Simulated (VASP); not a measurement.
## SnO2: G0W0 quasiparticle levels with PBE

Crystal: SnO2.

```
CELL_PARAMETERS angstrom
0.00000 2.53347 2.53347
2.53347 0.00000 2.53347
2.53347 2.53347 0.00000
ATOMIC_POSITIONS crystal
Sn 0.00000 0.00000 0.00000
O 0.25000 0.25000 0.25000
O 0.75000 0.75000 0.75000
```

```json
{"Program": "VASP 6.6.1", "Task": "G0W0 quasiparticle levels", "Functional": "PBE", "Potentials or basis": "VASP PAW PBE potentials, release 64 (Sn_d_GW, O_GW)", "Cutoff": "500 eV", "k mesh": "6 × 6 × 6", "Occupations": "gaussian, width 0.01 eV", "Spin": "no spin polarisation", "Dipole correction": "no", "GW scheme": "G0W0", "GW iterations": "1", "Cutoff of the response function": "120", "Frequency points": "96", "Empty bands": "97", "Further INCAR settings": "ALGO = EVGW0; EDIFF = 1e-08; NBANDS = 110"}
```

The quasiparticle gap is 1.08 eV and the least direct quasiparticle gap is 2.56 eV. The band gap of the starting levels on the mesh is 0.30 eV and the least direct gap of the starting levels on the mesh is 1.68 eV.

Wall time 12 min on 1 thread of Intel(R) Xeon(R) 6975P-C (Granite Rapids), on a shared host, peak memory 0.68 GiB.

Caveat: screening cutoff and mesh are small and nothing is extrapolated, so the quasiparticle values aren't converged; the structure was generated, so it needn't be the stable form of SnO2; spin-orbit coupling is left out, which moves the levels of the heavy elements.

Follow-up:

There is a warning in the output of the VASP run above:

```
Automatic setting of frequency mesh for GW failed. Frequency mesh
properly not suitable for determining QP energies. Consider
increasing number of kpoints.
```

The frequency grid, with NOMEGA = 96 and OMEGAMAX = 20, is too coarse for a Kohn–Sham gap of 0.30 eV. The warning speaks of k-points, but it appears when OMEGAMAX/NOMEGA is more than about half the Kohn–Sham gap, and a denser frequency grid ends it on the same k mesh.

The run was repeated with this line in the INCAR, all else as before:

```
NOMEGA = 192
```

The warning no longer appears. A third run, with NOMEGA = 288, tests whether that is enough.

|  | first run | second run | third run |
| --- | --- | --- | --- |
| quasiparticle gap (eV) | 1.08 | 1.08 | 1.07 |
| least direct quasiparticle gap (eV) | 2.56 | 2.55 | 2.55 |

Here the coarse grid did little harm: the three values of the gap lie within 0.01 eV, and those of the direct gap within 0.01 eV. That could only be known by checking. The k mesh, the bands and the response cutoff are unchanged, so this says nothing about their convergence.

All runs used VASP 6.6.1, the later ones in a build with local bug fixes that don't change this comparison. The second took 39 min on one core of an Intel Xeon Platinum 8375C, on a shared host.

The calculation was launched with:

```sh
cat potpaw_PBE.64/Sn_d_GW/POTCAR potpaw_PBE.64/O_GW/POTCAR > POTCAR
cp INCAR.step1 INCAR
mpirun -np 1 vasp_std > vasp.out
cp INCAR.step2 INCAR
mpirun -np 1 vasp_std > vasp.out
cp INCAR.step3 INCAR
mpirun -np 1 vasp_std > vasp.out
```
